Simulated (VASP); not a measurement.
# glycol on the (1 0 0) face of ZrC, part 8 of 12

Aim: how strongly glycol binds to the (1 0 0) face of ZrC, and how it shifts the vacuum level. The molecule starts over a bridge site, upright. The start is a cell from a database of measured crystal structures.

VASP 6.6.1, plane waves and PAW; the level of theory is named at each step.

So far. Step 3 (Potential and states of the slab): The vacuum level lies 3.80 eV above the Fermi level at the upper face; the two faces differ by 0.16 eV, the step that the slab's dipole of 0.038 e·Å makes. Step 5 (Going on with the relaxation): The run ended after 37 ionic steps, 0.005 eV below its first step, once the forces on the free atoms met EDIFFG = -0.03.

## Step 8: Potential and states with the molecule

Level of this step: PBEsol; plane waves and PAW (Zr_sv, C, O, H) (VASP).

A static run like the clean slab's shows how the vacuum level shifts, by charge transfer, by any dipole of the adsorbate and by the slab's own rearrangement.

Contents of INCAR:

```
SYSTEM = Zr6H3C7O
PREC = Normal
ENCUT = 400
EDIFF = 1E-06
NELM = 120
ISMEAR = 1
SIGMA = 0.05
LREAL = Auto
ALGO = Fast
GGA = PS
NBANDS = 132
LASPH = .TRUE.
LORBIT = 11
LWAVE = .FALSE.
LCHARG = .TRUE.
IDIPOL = 3
LDIPOL = .TRUE.
DIPOL = 0.5 0.5 0.444
LVHAR = .TRUE.
LVACPOTAV = .TRUE.
NEDOS = 1500
```

Contents of POSCAR:

```
Zr6H3C7O
1.0
    6.6473977128      0.0000000000      0.0000000000
    0.0000000000      6.6473977128      0.0000000000
    0.0000000000      0.0000000000     26.3646200000
Zr C O H
12 14 2 6
Direct
    0.5000000000      0.5000000000      0.2905408800
    0.5000000000      0.0000000000      0.2905408800
    0.0000000000      0.5000000000      0.2905408800
    0.0000000000      0.0000000000      0.2905408800
    0.7492648193      0.7506129138      0.3759246215
    0.7490856907      0.2488756626      0.3759870426
    0.2506934160      0.7507298665      0.3759414400
    0.2506328942      0.2486552488      0.3759988631
    0.9988883848      0.9995299510      0.4600790822
    0.0001634799      0.4996817146      0.4600221734
    0.5001169974      0.9990497681      0.4634702197
    0.4997177910      0.4995448499      0.4602448677
    0.2500000000      0.2500000000      0.2905408800
    0.2500000000      0.7500000000      0.2905408800
    0.7500000000      0.2500000000      0.2905408800
    0.7500000000      0.7500000000      0.2905408800
    0.5000670841      0.4994613115      0.3758091665
    0.4997338039      0.9998241354      0.3754040596
    0.9996094739      0.4993977054      0.3754182654
    0.9995950149      0.0000415802      0.3758314346
    0.7513334110      0.7491148231      0.4623005937
    0.7496558888      0.2494258426      0.4633266434
    0.2490429765      0.7472794922      0.4622214434
    0.2489184750      0.2511869787      0.4624991315
    0.2781080453      0.8616817043      0.6294726190
    0.2620048807      0.9282087588      0.5753946134
    0.3346565497      0.0325040124      0.6593572563
    0.4537943117      0.9831757928      0.5544503761
    0.3473881731      0.9901262298      0.6945682396
    0.3915525684      0.7398066228      0.6326723345
    0.1299176261      0.8012943940      0.6414140745
    0.2071121740      0.8048147515      0.5507477847
    0.1562510965      0.0567135223      0.5722527679
    0.5021502300      0.1041453529      0.5716314984
```

Contents of KPOINTS:

```
Automatic mesh
0
Gamma
3 3 1
0 0 0
```

PAW data sets: Zr_sv, C, O and H (PBE family, release 64).

Started as:

```
> export OMP_NUM_THREADS=5
> mpirun -np 1 vasp_std
```

Log:

```text
[... set-up lines as in an earlier step ...]
 entering main loop
       N       E                     dE             d eps       ncg     rms          rms(c)
DAV:   1     0.189539106076E+04    0.18954E+04   -0.96201E+04  1584   0.118E+03
DAV:   2    -0.995424427818E+02   -0.19949E+04   -0.19409E+04  1620   0.371E+02
DAV:   3    -0.316627612581E+03   -0.21709E+03   -0.21417E+03  1792   0.104E+02
[... 5 lines left out ...]
RMM:   9    -0.291246100671E+03    0.15777E+00   -0.20766E+00  2409   0.252E+00    0.187E+00
RMM:  10    -0.291306607058E+03   -0.60506E-01   -0.10749E+00  2449   0.158E+00    0.150E+00
RMM:  11    -0.291254592007E+03    0.52015E-01   -0.41937E-01  2379   0.111E+00    0.973E-01
[... 3 lines left out ...]
RMM:  15    -0.291254313897E+03   -0.48911E-02   -0.21055E-02  2509   0.276E-01    0.787E-02
RMM:  16    -0.291257266634E+03   -0.29527E-02   -0.10045E-02  2542   0.187E-01    0.516E-02
RMM:  17    -0.291259362781E+03   -0.20961E-02   -0.51761E-03  2530   0.136E-01    0.349E-02
RMM:  18    -0.291260710784E+03   -0.13480E-02   -0.28412E-03  2573   0.101E-01    0.256E-02
RMM:  19    -0.291261705396E+03   -0.99461E-03   -0.15208E-03  2483   0.749E-02    0.193E-02
WARNING in EDDRMM: call to ZHEGV failed, returncode =   6  3     93
RMM:  20    -0.291262293005E+03   -0.58761E-03   -0.91654E-04  2486   0.572E-02    0.111E-02
RMM:  21    -0.291262576272E+03   -0.28327E-03   -0.52578E-04  2432   0.427E-02    0.686E-03
RMM:  22    -0.291262693712E+03   -0.11744E-03   -0.31549E-04  2364   0.325E-02    0.378E-03
RMM:  23    -0.291262753152E+03   -0.59440E-04   -0.18864E-04  2255   0.246E-02    0.429E-03
WARNING in EDDRMM: call to ZHEGV failed, returncode =   6  3     55
RMM:  24    -0.291262796057E+03   -0.42906E-04   -0.11478E-04  2138   0.192E-02    0.324E-03
RMM:  25    -0.291262881808E+03   -0.85750E-04   -0.83079E-05  2176   0.161E-02    0.307E-03
WARNING in EDDRMM: call to ZHEGV failed, returncode =   6  3     33
WARNING in EDDRMM: call to ZHEGV failed, returncode =   6  3     33
RMM:  26    -0.291262896603E+03   -0.14795E-04   -0.48949E-05  1813   0.121E-02    0.134E-03
WARNING in EDDRMM: call to ZHEGV failed, returncode =   6  3     15
WARNING in EDDRMM: call to ZHEGV failed, returncode =   6  3     15
RMM:  27    -0.291262913656E+03   -0.17053E-04   -0.32103E-05  1845   0.997E-03    0.954E-04
WARNING in EDDRMM: call to ZHEGV failed, returncode =   6  3     93
RMM:  28    -0.291262921235E+03   -0.75792E-05   -0.23054E-05  1550   0.799E-03    0.894E-04
 num prob RMM:  29    -0.291262926783E+03   -0.55485E-05   -0.13852E-05  1602   0.670E-03    0.738E-04
RMM:  30    -0.291262929719E+03   -0.29356E-05   -0.96039E-06  1412   0.537E-03    0.402E-04
WARNING in EDDRMM: call to ZHEGV failed, returncode =   6  3     94
RMM:  31    -0.291262930719E+03   -0.10001E-05   -0.56651E-06  1340   0.454E-03    0.447E-04
WARNING in EDDRMM: call to ZHEGV failed, returncode =   6  3     78
RMM:  32    -0.291262931512E+03   -0.79324E-06   -0.46240E-06  1295   0.390E-03
 [... a notice as in an earlier step ...]

   1 F= -.29126293E+03 E0= -.29126204E+03  d E =-.267917E-02
```

The job ended after 86 s (1 × NVIDIA H100 80GB HBM3, 81559 MiB with 1 MPI rank of AMD EPYC 7R13 (Zen 3), card shared with another run, shared host; peak memory 2.1 GiB).

Parts of OUTCAR (step 8):

```text
   NELECT =     218.0000    total number of electrons

 dipolmoment           0.000000      0.000000     -0.412827 electrons x Angstroem

 E-fermi :   0.7640

 k-point     1 :       0.0000    0.0000    0.0000
  band No.  band energies     occupation
    ...
    106       0.4674      2.00000
    107       0.7251      1.96858
    108       0.7272      1.94364
    109       0.7584      1.18663
    110       0.7667      0.90958
    111       1.2508     -0.00000
    112       1.5143     -0.00000
    113       1.6840     -0.00000
    114       1.6877     -0.00000
    115       1.9985      0.00000
    ...

  Total      -22.0045214    -21.6437126     -2.4765663      0.0160500      0.7768623      0.5944953
  in kB      -30.2620028    -29.7657958     -3.4059298      0.0220730      1.0683899      0.8175874
  external PRESSURE =     -21.1445761 kB  Pullay stress =       0.0000000 kB

 POSITION                                       TOTAL-FORCE (eV/Angst)
 -----------------------------------------------------------------------------------
      3.32370      3.32370      7.66000        -0.007756     -0.017757      0.206956
      3.32370      0.00000      7.66000        -0.015051     -0.005223      0.413497
      0.00000      3.32370      7.66000         0.001118     -0.018768      0.436084
      0.00000      0.00000      7.66000        -0.010766     -0.000426      0.172767
      4.98066      4.98962      9.91111        -0.047750     -0.010613      0.019985
      4.97947      1.65438      9.91276        -0.044691      0.010325      0.009321
      1.66646      4.99040      9.91155         0.045715     -0.015350     -0.021239
      1.66606      1.65291      9.91307         0.042445      0.018184      0.027016
      6.64001      6.64427     12.12981         0.005812      0.009119      0.043984
      0.00109      3.32158     12.12831        -0.008691     -0.024366      0.038471
      3.32448      6.64108     12.21922        -0.009873      0.019445      0.021809
      3.32182      3.32067     12.13418        -0.003529     -0.008208     -0.002246
      1.66185      1.66185      7.66000        -0.015402      0.009514     -0.391891
      1.66185      4.98555      7.66000        -0.020378     -0.017864     -0.375950
      4.98555      1.66185      7.66000         0.012455      0.000716     -0.338750
      4.98555      4.98555      7.66000         0.013195     -0.010784     -0.395394
      3.32414      3.32012      9.90807        -0.006389      0.011319      0.021005
      3.32193      6.64623      9.89739         0.002395     -0.009451      0.014373
      6.64480      3.31970      9.89776         0.015722      0.017725      0.012225
      6.64471      0.00028      9.90865         0.006304     -0.011282      0.006090
      4.99441      4.97966     12.18838        -0.016187     -0.016875      0.004195
      4.98326      1.65803     12.21543        -0.015445     -0.019905     -0.025517
      1.65549      4.96746     12.18629        -0.008412     -0.012302      0.003318
      1.65466      1.66974     12.19361        -0.016441     -0.019604     -0.014326
[...]
-----------------------------------------------------------------------------------
    total drift:                                0.007550      0.008113      0.028126

  FREE ENERGIE OF THE ION-ELECTRON SYSTEM (eV)
  ---------------------------------------------------
  free  energy   TOTEN  =      -291.2629315123 eV

  energy  without entropy=     -291.2602523451  energy(sigma->0) =     -291.26203846

 vacuum level on the upper side and lower side of the slab         2.738         4.427

[... 6 parts as in an earlier step ...]

[... 10 further parts left out ...]
```

Numbers from this step:

| Quantity | Value |
| --- | --- |
| electronic steps | 32 |
| electrons | 218 |
| free energy (TOTEN) | -291.2629 eV |
| energy at zero smearing | -291.2620 eV |
| Fermi energy | 0.764 eV |
| DOS at the Fermi level | 10.15 states/eV/cell |
| dipole moment | 0, 0, -0.4128 e·Å |
| vacuum levels | 2.738, 4.427 eV |
| work functions of the upper and lower face | 1.974, 3.663 eV |

The density of states has structure finer than the step of the table below, so its rows give means over 1 eV, whole bins alone (the curve runs from -12.0 to 7.07 eV). Peaks (eV: height): total -9.4: 46.6, -2.3: 65.6, -2.1: 56.0, -1.7: 53.3; Zr s -10.3: 0.997, -9.4: 2.74, -3.9: 1.91, -3.1: 1.77; Zr p -9.4: 1.91, -8.5: 1.67, -2.3: 2.18, -2.1: 1.63; Zr d -2.3: 18.9, 2.6: 18.7, 3.1: 18.1, 3.8: 17.2; C s -9.4: 18.4, -8.9: 10.6, -8.8: 11.0, -8.5: 13.0.

Means over bins of 0.077 eV. Table of density of states by energy, zero at the Fermi level; means over each step; 7 of 8 lines; values in states/eV/cell:

```
energy (eV)  total     Zr s     Zr p     Zr d      C s     C p      O p
        -11   2.09   0.0319  0.00357  0.00164    0.136   0.341    0.469
        -10   6.44    0.258    0.108    0.332     1.75   0.419    0.747
         -9   18.5    0.427    0.663     1.34     7.03   0.526    0.554
         -8   5.10   0.0427    0.184    0.114     1.36   0.486    0.674
         -7   1.96  0.00196  0.00618   0.0129   0.0350   0.478    0.464
         -6   4.02  0.00994  0.00639   0.0289   0.0338   0.652     1.52
         -5  0.883   0.0956  0.00265    0.171  0.00748   0.167  0.00564
         -4   12.2    0.688    0.147     1.66    0.111    2.01     2.00
         -3   12.5    0.598    0.385     2.74   0.0983    2.87   0.0160
         -2   34.1    0.146     1.04     9.68    0.115    8.32   0.0299
         -1   14.6   0.0670    0.471     3.28   0.0498    3.86   0.0214
          0   3.95   0.0208   0.0979     1.36   5.9e-4   0.776  0.00467
          1   7.96   0.0575   0.0768     3.41   0.0330   0.912   0.0113
          2   11.5    0.115    0.128     4.75   0.0799   0.836   0.0270
          3   14.7    0.113   0.0940     7.64   0.0754    1.44   0.0153
          4   9.57   0.0998   0.0347     5.51   0.0848    1.07  0.00798
          5  0.256   9.1e-4  0.00136    0.113  0.00194  0.0603   6.8e-5
          6      0        0        0        0        0       0        0
```

The planar average of the electrostatic potential oscillates, so the rows of the table below give means over windows of 2.26 Å about each position, cut where the curve ends. Its maxima inside the range that stand out by 2 % of the span (Å: eV): 8.8: -0.665, 11.0: -0.761, 13.8: 2.64, 15.9: 1.83. Its minima: 7.6: -19.0, 9.9: -19.1, 12.1: -18.9, 14.9: -0.635, 16.9: 0.0843.

Zero at the Fermi level. Planar average of the electrostatic potential against height; means over each step:

```
height (Å)  planar average of the electrostatic potential (eV)
      1.13                                                3.67
      3.39                                                3.66
      5.65                                                2.69
      7.91                                               -9.86
     10.17                                               -9.97
     12.43                                               -9.33
     14.69                                                1.01
     16.95                                               0.933
     19.21                                                1.91
     21.47                                                1.97
     23.73                                                2.03
     25.99                                                3.58
```

Density of states in the PAW spheres, an atom over height of the layer and energy from the Fermi level.

Ten even steps from '_' (0.00 states/eV) to '@' (2.36 states/eV), each cell a mean:
```
__________________________
__________________________
__________________________
..__....__________________
........__________________
::..::::__________________
--::----__________________
--++==--__________________
__....____________________
........__________________
__________________________
__....____________....@@__
__________@@__....________
__________________________
__________________________
__________..______________
________..==__::..____==__
__________..__________--__
__________________________
__________________________
________..::__::::____::__
__________++__--..____::__
```
Columns: height of the layer (Å) from 7.7 to 18.3 (not evenly spaced); rows upwards: energy from the Fermi level (eV) from -7.9 to 0.5.

Force (size) by element, in eV/Å:

```
element  atoms   mean  spread (r.m.s.)  least  largest
     Zr     12  0.131            0.143  0.009    0.436
      C     14  0.133            0.156  0.014    0.396
      O      2  0.066            0.019  0.047    0.085
      H      6  0.045            0.019  0.028    0.083
```

The atoms with the largest values:

```
atom       x, y, z (Å)            force (eV/Å)
 Zr3  0.00, 3.32, 7.66    0.001, -0.019, 0.436
 Zr2  3.32, 0.00, 7.66   -0.015, -0.005, 0.413
 C16  4.99, 4.99, 7.66   0.013, -0.011, -0.395
 C13  1.66, 1.66, 7.66   -0.015, 0.010, -0.392
 C14  1.66, 4.99, 7.66  -0.020, -0.018, -0.376
 C15  4.99, 1.66, 7.66    0.012, 0.001, -0.339
 Zr1  3.32, 3.32, 7.66   -0.008, -0.018, 0.207
 Zr4  0.00, 0.00, 7.66    -0.011, 0.000, 0.173
```

Electrostatic potential energy in the ca plane at fractional y = 0.000, with atoms of Zr and C and O and H within 0.2 Å of it. With pseudopotentials it is smooth inside the atoms' cores, unlike the true potential.

Ten even steps from '0' (-60 eV) to '9' (4 eV), each cell a mean:
```
10015873348730003899999999999999999999999999
42247997789852136899999999999999999999999999
87789999999987678999999999999999999999999999
99999999999999999999999999999999999999999999
99999999999999999999999999999999999999999999
98899999999998889999999999999999999999999999
64468999899985447999999999999999999999999999
20026985469851003799989999999999999999999999
10004864638830001698426999999999999999999999
10015873348840002797102899999999999999999999
42247997789963125898315899984477899999999999
87789999999997778999877789850045799999999999
99999999999999999999973589861267899999999999
99999999999999999999973589987899999999999999
98899999999998889999986799999999999999999999
64468999899975457999998899999999999999999999
20026985469841014899999999999999999999999999
10004864638720003799999999999999999999999999
```
Columns run along c (16.0 Å, from fractional 0.27 to 0.88 of the cell; values clipped at the 3rd and 97th percentile), rows up along a (6.6 Å). Atoms in or near the plane, at fractional coordinates: Zr at (0.29, 0.50), Zr at (0.29, 0.00), Zr at (0.46, 0.00), Zr at (0.46, 0.50), C at (0.38, 0.50), C at (0.38, 0.00), O at (0.55, 0.45), H at (0.69, 0.35).

Valence density in the ca plane at fractional y = 0.000, with atoms of Zr and C and O and H within 0.2 Å of it. It is the smooth field of the valence electrons, not physical close to the nuclei.

Ten steps, logarithmic in the rise over the least value, from '0' (0.0 e/Å³) to '9' (7.0 e/Å³), each cell a mean:
```
00000014789864566654689874100000000000000000
00000012577643455543467753100000000000000000
00000001344432334332344431100000000000000000
00000001222222222222222221100000000000000000
00000001222222222222222221100000000000000000
00000001233322233322233321100000000000000000
00000012456533345433356642112221000000000000
00000013688754566654578874234553100000000000
00000014799865566654689985357875210122110000
00000014789864566654589975369996311344421000
00000012577643455543467753358985323578653100
00000001344432334332234432235665434799875200
00000001222222222222222221123566544688753100
00000001222222222222222221113566543566532000
00000001233322233322233321112566432233210000
00000002456533345433356542112455321111000000
00000013688754466654578863101222100000000000
00000014799864566655689974100011000000000000
```
Columns run along c (16.0 Å, from fractional 0.16 to 0.76 of the cell), rows up along a (6.6 Å). Atoms in or near the plane, at fractional coordinates: Zr at (0.29, 0.50), Zr at (0.29, 0.00), Zr at (0.46, 0.00), Zr at (0.46, 0.50), C at (0.38, 0.50), C at (0.38, 0.00), O at (0.55, 0.45), H at (0.69, 0.35).

The map of layer states is cut here 0.5 eV above the Fermi level, so it leaves out the states above that.

At the end the adsorbate's closest contact with the slab is H-C at 2.38 Å, nearly straight above the slab's atom, and its lowest atom lies 2.30 Å above the highest atom of the slab.

The vacuum level lies 1.97 eV above the Fermi level at the upper face; the two faces differ by 1.69 eV, the step that the slab's dipole of -0.413 e·Å makes.

VASP counts the dipole in electrons times Å, so a positive number points the physical dipole along −c.

The program found no field-free point at its default tolerance, but its printed level agrees with the flat part of the planar average.

On this mesh the fine structure of the density of states is sampling noise, and high empty states may be cut by the number of bands.

## Step 9: Derived quantities

This step: slab, PBEsol; plane waves and PAW (VASP 6.6.1).

This step runs nothing: it gathers the runs above.

Numbers from this step:

* adsorption energy: -0.4849 eV
* highest filled level below the vacuum, with the molecule: 1.974 eV
* shortest molecule-surface distance: 2.381 Å
* nearest pair: H-C
* change of that level's depth: -1.830 eV

Adsorption energy = -291.262 eV (slab with the molecule) less -236.610 eV (clean slab) less -54.167 eV (free molecule), all at zero smearing; the cell's area is 44.2 Å².

## Correction: a relaxation that ran out of steps

The main run discussed here is from an earlier part, so its input isn't shown above.

The relaxation behind the adsorption energy ended at its limit of NSW = 70 steps, with a force of 0.101 eV/Å left where EDIFFG asks for 0.05. VASP then ends normally. The only sign is that its log lacks the line "reached required accuracy", and the last energy was used as if it were relaxed.

Below, "first run" is the relaxation of Zr6H3C7O at PBEsol, whose input and log are not printed here. The rerun goes on from that run's CONTCAR, with more steps and a tighter EDIFF for cleaner forces, until it meets the threshold. Where a run used up its steps again, the next went on with the other optimiser (IBRION = 2 in place of 1, or the reverse). It then goes on with the threshold halved each time, to test it. Changes from the first run's INCAR to the last run's:

```diff
-EDIFF = 1E-05
+EDIFF = 1E-06
-IBRION = 2
+IBRION = 1
-NSW = 70
+NSW = 200
-EDIFFG = -0.05
+EDIFFG = -0.00625
+NELMIN = 5
+KPAR = 4
```

KPAR sets how the ranks divide the work, and VASP may round the number of bands up to suit it. Started by `mpirun -np 32 vasp_std`, the last run ends with:

```text
RMM:   3    -0.291388246762E+03   -0.78049E-06   -0.16514E-06   850   0.241E-03    0.802E-04
RMM:   4    -0.291388246790E+03   -0.27980E-07   -0.24906E-07   549   0.106E-03    0.483E-04
RMM:   5    -0.291388246754E+03    0.35241E-07   -0.89803E-08   475   0.774E-04
   7 F= -.29138825E+03 E0= -.29138715E+03  d E =-.700566E-05
 BRION: g(F)=  0.383E-05 g(S)=  0.000E+00 retain N=  4 mean eig= 3.00
 eig:   5.033  5.033  0.961  0.961
 reached required accuracy - stopping structural energy minimisation
```

The runs side by side:

| run | EDIFFG | largest force on a free atom (eV/Å) | energy (eV) | adsorption energy (eV) | wall time |
| --- | --- | --- | --- | --- | --- |
| first run | -0.05 | 0.101 | -291.262 | -0.485 | 23 min on a GPU |
| continued | -0.05 | 0.042 | -291.314 | -0.537 | 29 min on 32 ranks |
| continued, tighter | -0.025 | 0.023 | -291.349 | -0.572 | 52 min on 32 ranks |
| continued, tighter | -0.0125 | 0.011 | -291.368 | -0.591 | 47 min on 32 ranks, 2 runs |
| continued, tighter | -0.00625 | 0.006 | -291.387 | -0.610 | 49 min on 32 ranks, 2 runs |

The last two rows agree within 0.020 eV, though the series still drifts, so more may remain. The first run was on 1 × NVIDIA H100 80GB HBM3 (shared with other runs) with 1 MPI rank × 5 threads of AMD EPYC 7R13 (Zen 3), shared host. The later ones used another build of VASP 6.6.1, on AMD EPYC (Zen 3 and Zen 4) in virtual machines on shared hosts, so their times compare only roughly.

The adsorption energy goes from -0.485 to -0.610 eV, and the new value replaces the first. The atoms have moved on from the geometry described above, and other results on that geometry weren't redone in this section.

(Continued in part 9 of 12.)

[Lines on the potential files, build, host, timing and source positions are cut from VASP's logs without a mark.]

[Logs are printed without paths, hosts, clocks, repeated set-up lines and the standing remarks that a program may print on its own settings, such as how far it seeks lower states.]

[Hosts, paths, dates, database ids (printed as entryN), source tags and the programs' standing remarks are cut or masked in the printed files.]

[Runs that stopped without an error message from VASP are left out.]

[In band tables of VASP the shares of atoms and orbitals are scaled to a sum of 1 inside the atoms' spheres.]
